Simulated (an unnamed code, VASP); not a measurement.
**Zr (Zirconium) in two plane-wave programs**

Aim: how closely do two programs agree when they are given the same cell, functional and k mesh? The structure shown comes from an earlier run, which isn't shown and may have moved the atoms alone.

Program: the unnamed code. Level of theory: plane waves, with VASP 6.6.1 beside it; LDA. Results are calculated unless marked as measured.

### 1. The structure

Symmetry: P6_3/mmc, No. 194, hexagonal system. The conventional cell has a = 3.158 Å, b = 3.158 Å, c = 7.110 Å, α = 90.00°, β = 90.00°, γ = 120.00°. Nearest to Zr lie 6 Zr at 3.16 Å.

### 2. The unnamed code: elastic constants, LDA, pair 1

The unnamed code runs on its default PAW (the set named soft_2) files.

Elastic constants are differences of stresses under small strains, so they test the stress and the mesh.

input.yaml

```yaml
crystal:
  lattice:
    - [3.1580201601, 0.0, 0.0]
    - [-1.57901008, 2.7349256843, 0.0]
    - [0.0, 0.0, 7.110037808]
  atoms:
    - { symbol: Zr, position: [0.3333333333, 0.6666666667, 0.25] }
    - { symbol: Zr, position: [0.6666666667, 0.3333333333, 0.75] }
kpoints:
  mp_grid: { grid: [1, 1, 1] }
hamiltonian:
  xc: lda
scf:
  occupations: { method: gaussian, width: 0.1 }
output:
  forces: true
  stress: true
  eigenvalues: true
elastic:
  mode: relaxed_ion
  stencil: two_point
```

Command:

```console
> dft run input.yaml --threads 4 --pin off --max-ram 8192MiB --backend cpu --events-out ev --progress --plain --runs-dir out
```

Numbers of over 12 decimals in the logs are rounded to 6 here.

The log of the run:

```text
Engine: dft, x86_64-unknown-linux-gnu
Pseudopotentials: kind: paw
Pseudopotential: Zr, paw, valence charge 12, recommended cutoff 420 eV (normal), Zr.paw
Functional definition: SPW92
  exchange = slater_x
  correlation = pw_c
Crystal: 2 atoms, lattice volume = 61.409 Å³
Basis set: ecut = 420 eV, 1163 PW (Γ)
Bands: 16, of which v1, the nominal top of the filled ones, is band 12 counted from 1 (11 counted from 0)
Symmetry: 24 space group operations
Space group: P63/mmc (ITA 194), of the structure as read, at distance tolerance 3.9e-5 Å
k-points: 1
Non-local potential: Zr, projectors of the file, l = 0: 3, l = 1: 2, l = 2: 2, l = 3: 2
PAW form: soft (Blöchl's): semilocal exchange-correlation on the pseudo side does not see the compensation charge
PAW frozen core: Zr, regenerated for the run's functional, and the local potential with it (the file was generated under x = pbe(κ = 0.804, μ = 0.219515), c = pbe(β = 0.066725))
PAW one-centre angular grid: Zr, 590 points (default); XC on 64 Gauss nodes
Initial density: superposition of atomic densities (neutral atoms: chi_scale 0, normalization atom), corrected by the library's trained network
Initial wavefunctions: pseudopotential atomic-orbital guess
Functional: x = slater, c = lda
SCF iter   1: F=—  HF=-8158.991406 eV  |F-HF|=—  |Δ(HF+E_count)|=         —  Δρ=6.27e-2  dr2=2.43e0  ethr=1.77e-3  ⟨swp⟩=4.0  Hψ=60  notcnv=0
preconditioner: auto → none  [insulator: Δε(μ)=1.869 eV  Ē_g=3.565 eV  σ=0.100 eV  W_gap=1.00  n_scr=10 (ndim 8)  ℏωp=13.4 eV  f_vac=0.000  D(μ)=0.00/eV (n_scr^D=0)  ε∞_Penn≈15.1]
SCF iter   2: F=—  HF=-8157.928904 eV  |F-HF|=—  |Δ(HF+E_count)|=    1.06e0  Δρ=2.90e-2  dr2=3.75e-1  ethr=1.77e-3  ⟨swp⟩=2.0  Hψ=38  notcnv=0
SCF iter   3: F=—  HF=-8158.101653 eV  |F-HF|=—  |Δ(HF+E_count)|=   1.73e-1  Δρ=6.53e-2  dr2=5.46e0  ethr=1.56e-3  ⟨swp⟩=5.0  Hψ=116  notcnv=0  recentre
automatic band count: the SCF goes on with 20 bands, as 16 were too few: the levels above may hold too much charge
SCF iter   4: F=—  HF=-8158.333815 eV  |F-HF|=—  |Δ(HF+E_count)|=   2.32e-1  Δρ=7.02e-2  dr2=6.36e0  ethr=1.56e-3  ⟨swp⟩=1.0  Hψ=28  notcnv=0
SCF iter   5: F=—  HF=-8157.881565 eV  |F-HF|=—  |Δ(HF+E_count)|=   4.52e-1  Δρ=3.46e-2  dr2=1.54e0  ethr=1.56e-3  ⟨swp⟩=2.0  Hψ=24  notcnv=0
SCF iter   6: F=—  HF=-8157.814543 eV  |F-HF|=—  |Δ(HF+E_count)|=   6.70e-2  Δρ=6.03e-3  dr2=4.81e-2  ethr=1.56e-3  ⟨swp⟩=2.0  Hψ=24  notcnv=0
SCF iter   7: F=—  HF=-8157.811161 eV  |F-HF|=—  |Δ(HF+E_count)|=   3.38e-3  Δρ=4.88e-3  dr2=3.06e-2  ethr=2.01e-4  ⟨swp⟩=1.0  Hψ=20  notcnv=0
SCF iter   8: F=—  HF=-8157.807749 eV  |F-HF|=—  |Δ(HF+E_count)|=   3.41e-3  Δρ=2.68e-3  dr2=9.23e-3  ethr=1.28e-4  ⟨swp⟩=1.0  Hψ=20  notcnv=0
SCF iter   9: F=—  HF=-8157.806884 eV  |F-HF|=—  |Δ(HF+E_count)|=   8.64e-4  Δρ=1.39e-3  dr2=2.47e-3  ethr=3.85e-5  ⟨swp⟩=1.0  Hψ=20  notcnv=0
SCF iter  10: F=—  HF=-8157.806619 eV  |F-HF|=—  |Δ(HF+E_count)|=   2.66e-4  Δρ=3.25e-4  dr2=1.35e-4  ethr=1.03e-5  ⟨swp⟩=1.0  Hψ=20  notcnv=0
[...]
SCF 1 converged in 17 iterations: F = -8157.806606 eV  dr2 = 7.84e-15
  greatest PAW one-centre occupation: 0.998 electrons in one spin orbital (limit 2), on the Zr atom at site 1 (counted from 0), in its partial waves of l = 0
Crystal: 2 atoms, lattice volume = 61.286 Å³
Bands: 20, of which v1, the nominal top of the filled ones, is band 12 counted from 1 (11 counted from 0)
Symmetry: 8 space group operations
Initial density: handed on by an earlier stage of this run
Initial wavefunctions: pseudopotential atomic-orbital guess (no wavefunctions were taken with the density)
[...]
SCF 28 converged in 10 iterations: F = -8157.806621 eV  dr2 = 4.56e-14
relax step   1: F+E_penalty+E_count = -8157.80662140 eV  Δ(F+E_penalty+E_count) = +0.000e0 eV  max|allowed force component| = 1.628e-5 eV/Å  Δτ_max = 0.0000 Å  (10 SCF iters, accepted)
[...]
SCF iter   1: F=—  HF=-8157.806621 eV  |F-HF|=—  |Δ(HF+E_count)|=         —  Δρ=6.12e-9  dr2=4.83e-14  ethr=1.00e-12  ⟨swp⟩=2.0  Hψ=87  notcnv=0
iter 2 did not close the SCF: its close was put off for the readings that it lacked (scf_convergence_deferred on its scf_iter line)
SCF iter   2: F=-8157.806621 eV  HF=-8157.806621 eV  |F-HF|=1.82e-12  |Δ(HF+E_count)|=  1.82e-12  Δρ=3.92e-9  dr2=1.84e-14  ethr=4.17e-16 (applied; sched 1.00e-12)  ⟨swp⟩=3.0  Hψ=40  notcnv=0
iter 3 did not close the SCF: its close was put off for the readings that it lacked (scf_convergence_deferred on its scf_iter line)
SCF iter   3: F=-8157.806621 eV  HF=-8157.806621 eV  |F-HF|=5.46e-12  |Δ(HF+E_count)|=  3.64e-12  Δρ=2.22e-9  dr2=4.36e-15  ethr=4.17e-16 (applied; sched 1.00e-12)  ⟨swp⟩=1.0  Hψ=20  notcnv=0
iter 4 did not close the SCF: its close was put off for the readings that it lacked (scf_convergence_deferred on its scf_iter line)
SCF iter   4: F=-8157.806621 eV  HF=-8157.806621 eV  |F-HF|=2.73e-12  |Δ(HF+E_count)|=  3.64e-12  Δρ=9.23e-10  dr2=1.10e-15  ethr=4.17e-16 (applied; sched 1.00e-12)  ⟨swp⟩=1.0  Hψ=20  notcnv=0
iter 5 did not close the SCF: its close was put off for the readings that it lacked (scf_convergence_deferred on its scf_iter line)
SCF iter   5: F=-8157.806621 eV  HF=-8157.806621 eV  |F-HF|=4.55e-12  |Δ(HF+E_count)|=  2.73e-12  Δρ=3.60e-10  dr2=1.07e-16  ethr=4.17e-16 (applied; sched 1.00e-12)  ⟨swp⟩=1.0  Hψ=20  notcnv=0
SCF iter   6: F=-8157.806621 eV  HF=-8157.806621 eV  |F-HF|=0.00e0  |Δ(HF+E_count)|=  1.82e-12  Δρ=1.86e-10  dr2=2.16e-17  ethr=1.00e-12  ⟨swp⟩=1.0  Hψ=44  notcnv=0
SCF 29 converged in 6 iterations: F = -8157.806621 eV  dr2 = 2.16e-17
WARN: C11 and the rest of its column (C11 to C61, from strain 11), every constant that the crystal's symmetry builds from them, which can be the whole tensor where fewer than six strains are applied, and every modulus and the stability verdict built on them may be wrong in sign or size. Seen: in the pair of strain-11 cells at ±0.0020; in the cell at −0.0020 the ions' relaxation parts from the harmonic prediction from its forces and displacements by 11756 %; the limit at this strain's size is 2.00 %. Do: rerun the whole batch at denser k-point meshes (`kpoints.mp_grid`) until the constants change by less than you need. [rest of the remark cut]
SCF converged after 17 iterations
Free energy (F): -8157.806606 eV
Harris-Foulkes:  -8157.806606 eV  (|F-HF|=1.82e-12)
Internal energy: -8157.753869 eV  (E = F + TS)
E sigma→0 (E₀):  -8157.780237 eV
Entropy (-TS):   -0.052737 eV (-26.368 meV/atom)
Fermi energy:    9.328854 eV
--- Per-component energies (eV) ---
  E_band       = -328.849450
  E_kinetic    = 644.057321
  E_local      = -1565.662461  (includes V_loc(G=0)·N_el)
  E_nonlocal   = 166.724928
  E_hartree    = 483.406030
  E_xc         = -316.298040
  E_vxc        = -374.861699  (∫ρ·V_xc dr)
  E_paw        = -5696.851519  (= ΣΔE_a)
  E_vpaw       = -165.919638  (= ΣTr[D̂ρ^β])
  E_aug_tail   = 0.000042  (compensation charges beyond the density's cutoff)
  E_ewald      = -1873.870972
  E_core_change = 0.740802  (= ΣΔE_core)
  E_smearing   = -0.052737  (= −TS)
  E_closure    = 0.000000  (closes the sum)
  Σ components = -8157.806606   (vs F -8157.806606, Δ=0.00e0)
--- Forces (eV/Å), atoms counted from 1 ---
  atom   1  Zr    -0.00000000     0.00000000     0.00000000
  atom   2  Zr     0.00000000    -0.00000000     0.00000000
  max |Σ_I F_I| component: 0.00e0 eV/Å
--- Stress (GPa, compression-positive) ---
       -0.013852      -0.000000       0.000000
       -0.000000      -0.013852       0.000000
        0.000000       0.000000       0.026502
  P = ⅓ Tr σ = -0.0004 GPa (-0.004 kbar)
--- Band table (eV) ---
  k-point 0: bands = [... 8 lower, 4.5305, 5.6734, 8.4427, 9.2357, 9.4498, 9.4498, 9.5202, 9.5202, ... 4 higher]
--- Elastic constants: 3 strain directions × 2 members + reference (group order 24) ---
  dense FFT box of the reference and of every strained cell: 24×24×48
  strains applied: 11, 33, 23; error gains: componentwise 1.00 (the most a stress slope's error grows in a printed constant), spectral 1.41 (1 for all six strains in a standard setting)
  C = ∂σ_k/∂η_j (tension-positive GPa; Voigt order 11 22 33 23 13 12):
      -176.958   1815.819    -30.917      0.000      0.000     -0.000
      1815.819   -176.958    -30.917      0.000      0.000     -0.000
      -873.328   -873.328    223.005      0.000      0.000      0.000
         0.000      0.000      0.000    -10.279     -0.000      0.000
         0.000      0.000      0.000     -0.000    -10.279      0.000
         0.000      0.000     -0.000      0.000      0.000   -996.389
  reference stress σ⁰ (GPa):      0.014      0.014     -0.027     -0.000     -0.000      0.000
  C* (energy form; C + prestress term) asymmetry max|C*_kj − C*_jk| = 8.425e2 GPa — a small one proves nothing (zero by symmetry where the batch's group is 432, −43m or m−3m); a large one is finite-difference/SCF noise where every solve meets its electron count
  moduli (Voigt/Reuss/Hill, GPa): K = 188.03/-11.14/88.45   G = -272.89/-22.46/-147.68   E = -999.07   ν = 2.383
  mechanically stable: NO (min eigenvalue of sym C = -1992.78 GPa)
  harmonic check of the ions' relaxations: strain 11: 1 of 1 pair far from harmonic (see the warning)
  the stresses are not corrected for the forces that the relaxations left standing (`elastic.f_tol`)
  strain η (Voigt 11):  stress-route row diagonal C_11 = -176.96 GPa, energy-path curvature d²(F+E_count+ΔE)/dδ²/Ω₀ = -246532.92 GPa
         δ    σ_11 (GPa)             F (eV)   n_scf  n_hpsi   n_pw
    -2.000e-3      -1.6178       -8158.1248461       6     235   1163   relax 11 steps, max|allowed force component| 3.74e-8 eV/Å
     2.000e-3      -2.3256       -8157.8664151       6     233   1163   relax 9 steps, max|allowed force component| 6.16e-8 eV/Å
  strain η (Voigt 33):  stress-route row diagonal C_33 = 223.00 GPa, energy-path curvature d²(F+E_count+ΔE)/dδ²/Ω₀ = 222.92 GPa
         δ    σ_33 (GPa)             F (eV)   n_scf  n_hpsi   n_pw
    -2.000e-3      -0.4767       -8157.8064237       9     339   1163   relax 0 steps, max|allowed force component| 3.50e-27 eV/Å
     2.000e-3       0.4153       -8157.8064704       7     274   1175   relax 0 steps, max|allowed force component| 1.05e-26 eV/Å
  strain η (Voigt 23):  stress-route row diagonal C_44 = -10.28 GPa, energy-path curvature d²(F+E_count+ΔE)/dδ²/Ω₀ = -10.35 GPa
         δ    σ_23 (GPa)             F (eV)   n_scf  n_hpsi   n_pw
    -2.000e-3       0.0206       -8157.8066214       6     236   1167   relax 1 steps, max|allowed force component| 1.63e-5 eV/Å
     2.000e-3      -0.0206       -8157.8066214       6     245   1167   relax 1 steps, max|allowed force component| 1.63e-5 eV/Å
```

The job ended after 5.7 s (4 threads of AMD EPYC 7R43 (Zen 3), shared host; peak memory 0.31 GiB).

In the SCF lines HF is the Harris–Foulkes energy and dr2 the Hartree energy of the density residual, in eV; the loop may stop once dr2 is under the threshold and the program's other checks hold. Hψ counts applications of the Hamiltonian.

### A fault in the set-up: too coarse a k mesh for elastic constants

The run discussed here is shown in a later part, not in this one.

The elastic constants of VASP's elastic run of Zr at LDA with a volume of 30.70 Å³ an atom come from the Γ point alone. They are small differences of stresses, which magnify any error of sampling. VASP doesn't warn of that. The tensor has a negative eigenvalue, which would make the crystal mechanically unstable.

Below, "first run" is VASP's elastic run of Zr at LDA with a volume of 30.70 Å³ an atom. The reruns have denser meshes. The cell needs mending first: a single point on an 18×18×8 mesh shows a stress of up to 20.1 GPa on it. It is relaxed there (ISIF = 3; on 4 ranks, 2 runs), which takes its volume from 30.70 to 21.81 Å³ an atom, and the series runs on that cell. The relaxation frees the cell's shape and the atoms too, within their symmetry. So the new constants are those of the relaxed structure (space group No. 194), which lies 0.828 eV an atom below the first run's on that mesh, and needn't be the material's lowest. Changes from the first run's INCAR to the rerun's:

```diff
+KPAR = 2
```

The rerun's KPOINTS:

```
Automatic mesh
0
Gamma
24 24 14
0 0 0
```

KPAR sets how the ranks divide the work, and VASP may round the number of bands up to suit it. The runs side by side:

| run | k mesh | volume (Å³/atom) | C11 (GPa) | C13 (GPa) | C44 (GPa) | C66 (GPa) |
| --- | --- | --- | --- | --- | --- | --- |
| first run | 1×1×1 | 30.70 | -2.9 | -29.7 | -10.3 | -250.8 |
| the same again | 1×1×1 | 30.70 | -2.9 | -29.7 | -10.3 | -250.8 |
| test | 12×12×8 | 21.81 | 135.1 | 83.2 | 15.5 | 29.4 |
| test | 16×16×10 | 21.81 | 140.4 | 80.5 | 17.9 | 32.8 |
| test | 20×20×12 | 21.81 | 137.2 | 80.4 | 17.1 | 28.9 |
| rerun | 24×24×14 | 21.81 | 139.3 | 80.7 | 17.3 | 31.3 |

The last three rows agree within 3.9 GPa, so the tabulated values have converged to about that. The first run was on 2 MPI ranks of AMD EPYC 9B45 (Zen 5), shared host. The later ones used another build of VASP 6.6.1, on AMD EPYC (Zen 3 and Zen 4) in virtual machines on shared hosts.

C11 goes from -2.9 to 139.3 GPa, C13 goes from -29.7 to 80.7 GPa, C44 goes from -10.3 to 17.3 GPa and C66 goes from -250.8 to 31.3 GPa. The rerun's tensor is that of a stable crystal, so the instability came from the set-up. The first constants, modes and cell are no properties of Zr. The unnamed code's run of that pair had the same setting and wasn't repeated, so the pair only shows how the two programs differ on such a set-up. The constants that this study has on 2×2×2 and 9×9×4 are from a coarser mesh than the series needed too, and shouldn't be taken as converged.

(Part 1 of 3 ends here.)

[Lines on the potential files, build, host, timing and source positions are cut from VASP's logs without a mark.]

[Logs are printed without paths, hosts, clocks, repeated set-up lines and the standing remarks that a program may print on its own settings, such as how far it seeks lower states.]

[Hosts, paths, dates, database ids (printed as entryN), source tags and the programs' standing remarks are cut or masked in the printed files.]

[VASP runs that did not converge can be left out without a line of their own.]
